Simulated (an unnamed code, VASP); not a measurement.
# CdS: results and run times by method

The system is a crystal of composition CdS. A run at the G₀W₀+BSE@PBE level (2 atoms, 5×5×5 k mesh) finished in 8.1 min in VASP, with 1 MPI rank on an Intel Xeon Platinum 8488C (Sapphire Rapids).

Cell: 2 atoms, space group Fm-3m, edges of 3.894 Å, angles of 60°, 20.87 Å³ per atom. Single points, computed with VASP 6.6.1. Settings: no spin polarisation.

| Method | Basis | k mesh | Gap (eV) | Lowest direct exciton (eV) | Pressure (GPa) | Wall time | Hardware | Notes |
| --- | --- | --- | --- | --- | --- | --- | --- | --- |
| PBE | PAW (Cd, S), 520 eV | 4×4×4 | 0.22 | – | 0.3 | 12 s | 1 MPI rank, Intel Xeon Platinum 8259CL (Cascade Lake) |  |
| r²SCAN | PAW (Cd, S), 550 eV | 4×4×4 | 0.70 | – | −1.5 | 40 s | 1 MPI rank, Intel Xeon Platinum 8259CL (Cascade Lake) |  |
| HF | PAW (Cd, S), 520 eV | 4×4×4 | 7.87 | – | 4.5 | 6.0 min | 1 MPI rank, Intel Xeon 6975P-C (Granite Rapids) | also fields on a grid |
| B3LYP | PAW (Cd, S), 520 eV | 4×4×4 | 1.50 | – | 2.3 | 12 min | 1 MPI rank, AMD EPYC 7R13 (Zen 3) |  |
| HSE06 | PAW (Cd, S), 520 eV | 4×4×4 | 1.21 | – | −1.5 | 9.1 min | 1 MPI rank, AMD EPYC 7R13 (Zen 3) | also fields on a grid |
| PBE0 | PAW (Cd, S), 520 eV | 4×4×4 | 1.95 | – | −1.8 | 9.3 min | 1 MPI rank, Intel Xeon Platinum 8259CL (Cascade Lake) |  |
| PBE0 | PAW (Cd, S), 520 eV | 6×6×6 | 1.90 | – | −2.0 | 54 min | 1 × NVIDIA H100 + 1 MPI rank, AMD EPYC 7R13 (Zen 3) |  |
| G₀W₀@PBE | PAW (Cd_GW, S_GW), 500 eV | 4×4×4 | 0.82 | – | – | 4.0 min | 1 MPI rank, Intel Xeon 6975P-C (Granite Rapids) | 277 bands; screening to 200 eV; PRECFOCK = Fast |
| G₀W₀@PBEsol | PAW (Cd_GW, S_GW), 500 eV | 6×6×6 | 0.87 | – | – | 36 min | 1 MPI rank, AMD EPYC 7R43 (Zen 3) | 133 bands; screening to 120 eV; PRECFOCK = Fast |
| evGW₀@r²SCAN | PAW (Cd_GW, S_GW), 300 eV | 4×4×4 | 1.16 | – | – | 3.9 min | 4 MPI ranks, AMD EPYC 7R43 (Zen 3) | 200 bands; screening to 160 eV; 4 iterations; PRECFOCK = Fast |
| G₀W₀+BSE@PBE | PAW (Cd_GW, S_GW), 500 eV | 5×5×5 | 1.36 | 1.92 | – | 8.1 min | 1 MPI rank, Intel Xeon Platinum 8488C (Sapphire Rapids) | 110 bands; screening to 150 eV; BSE over 4 filled and 6 empty bands; PRECFOCK = Fast in GW |

No ratio to PBE is drawn for the higher levels, because of different hardware or settings or possibly different loads on the hosts. The gap is 1.28 eV wider with B3LYP than with PBE. The 0.82 eV of G₀W₀@PBE is a quasiparticle gap; its starting point has 0.21 eV. The exciton of G₀W₀+BSE@PBE is to be compared with that run's direct quasiparticle gap of 2.13 eV. The times of r²SCAN, HF, B3LYP, HSE06, PBE0 (CPU) and PBE0 (GPU) include a first step with PBE, which took 7.7 s, 4.6 s, 6.4 s, 9.6 s, 10 s and 6.9 s. Of the 8.1 min for G₀W₀+BSE@PBE, the GW step itself took 5.2 min and the BSE step took 2.1 min. A busy host probably lengthened the run of G₀W₀@PBEsol.

The starting cell is the same as above. Relaxations of cell and atoms, run with the unnamed code. Settings: no spin polarisation.

| Method | Basis | k mesh | Relaxed volume (Å³/atom) | Gap (eV) | Hardware | Notes |
| --- | --- | --- | --- | --- | --- | --- |
| PBE | PAW, 420 eV | 8×8×8 | 20.74 | 0.26 | 2 threads, Arm Neoverse V2 |  |
| r²SCAN | PAW, 500 eV | 8×8×8 | 20.28 | 0.75 | 1 thread, Intel Xeon Platinum 8488C (Sapphire Rapids) | also fields on a grid |
| HF | PAW, 420 eV | 4×4×4 | 22.13 | 7.78 | 1 × NVIDIA H100 + 2 threads, AMD EPYC 7R13 (Zen 3) |  |
| HSE06 | PAW, 420 eV | 4×4×4 | 20.37 | 1.23 | 1 × NVIDIA H100 + 2 threads, AMD EPYC 7R13 (Zen 3) |  |

No ratio to PBE is drawn for r²SCAN or HSE06, since the runs differ in hardware and settings.

Another cell: 2 atoms, space group Fm-3m, edges of 3.841 Å, angles of 60°, 20.04 Å³ per atom. Single points, computed with VASP 6.6.1. Settings: no spin polarisation.

| Method | Basis | k mesh | Gap (eV) | Pressure (GPa) | Correlation energy (eV/atom) | Wall time | Hardware | Notes |
| --- | --- | --- | --- | --- | --- | --- | --- | --- |
| LDA | PAW (Cd, S), 520 eV | 8×8×8 | none | −3.6 | – | 31 s | 1 MPI rank, Intel Xeon Platinum 8259CL (Cascade Lake) |  |
| RPA@PBE | PAW (Cd_GW, S_GW), 400 eV | 4×4×4 | – | – | −12.398 | 25 min | 1 MPI rank, Intel Xeon Platinum 8488C (Sapphire Rapids) | response to 250 eV, extrapolated; PRECFOCK = Fast |

No cost ratio is given, since the runs differ in hardware and settings. Of the 25 min for RPA@PBE, the RPA step itself took 24 min.

Cell: 2 atoms, space group Fm-3m, edges of 3.894 Å, angles of 60°, 20.87 Å³ per atom. Single points, computed with the unnamed code. Settings: no spin polarisation.

| Method | Basis | k mesh | Gap (eV) | Pressure (GPa) | Hardware | Notes |
| --- | --- | --- | --- | --- | --- | --- |
| PBE | PAW with unfrozen cores, 260 eV | 4×4×4 | 0.23 | −0.1 | 1 thread, Intel Xeon 6975P-C (Granite Rapids) | also forces, stress and fields on a grid |
| G₀W₀@PBEsol | PAW, 420 eV | 6×6×6 | 0.94 | – | 1 × NVIDIA H100 + 2 threads, AMD EPYC 7R13 (Zen 3) | 309 empty bands; screening to 220 eV; contour deformation |

The 0.94 eV of G₀W₀@PBEsol is a quasiparticle gap; its starting point has 0.13 eV.

Each step of the G₀W₀+BSE@PBE run was launched with `mpirun -np 1 vasp_std > vasp.out`.

Times are wall-clock times, each measured once on a shared host, where other jobs can slow it. Other jobs may have used the GPU too. Gaps are read on the k mesh, which can miss the band edges. The results hold for the settings shown, and need not be converged.

A second look at the settings:

The output of one of the VASP runs behind these results (CdS, GW on PBEsol, 6×6×6 mesh) holds a warning:

```
Automatic setting of frequency mesh for GW failed. Frequency mesh
properly not suitable for determining QP energies. Consider
increasing number of kpoints.
```

The frequency grid, with NOMEGA = 96 and OMEGAMAX = 20, is too coarse for a Kohn–Sham gap of 0.12 eV. The warning speaks of k-points, but it appears when OMEGAMAX/NOMEGA is more than about half the Kohn–Sham gap, and a denser frequency grid ends it on the same k mesh.

The run was repeated with this line in the INCAR, all else as before:

```
NOMEGA = 352
```

The warning no longer appears. A third run, with NOMEGA = 528, tests whether that is enough.

|  | first run | second run | third run |
| --- | --- | --- | --- |
| quasiparticle gap (eV) | 0.87 | 0.89 | 0.88 |
| least direct quasiparticle gap (eV) | 2.13 | 2.13 | 2.12 |

Here the coarse grid did little harm: the three values of the gap lie within 0.02 eV, and those of the direct gap within 0.01 eV. That could only be known by checking. The k mesh, the bands and the response cutoff are unchanged, so this says nothing about their convergence.

All runs used VASP 6.6.1, the later ones in a build with local bug fixes that don't change this comparison. The second took 11 min on one core of an Intel Xeon 6975P-C, on a shared host.

One of the unnamed-code runs was launched with `dft run input.yaml --threads 2 --pin off --max-ram 5632MiB --backend cpu --events-out ev --progress --plain --runs-dir out`.
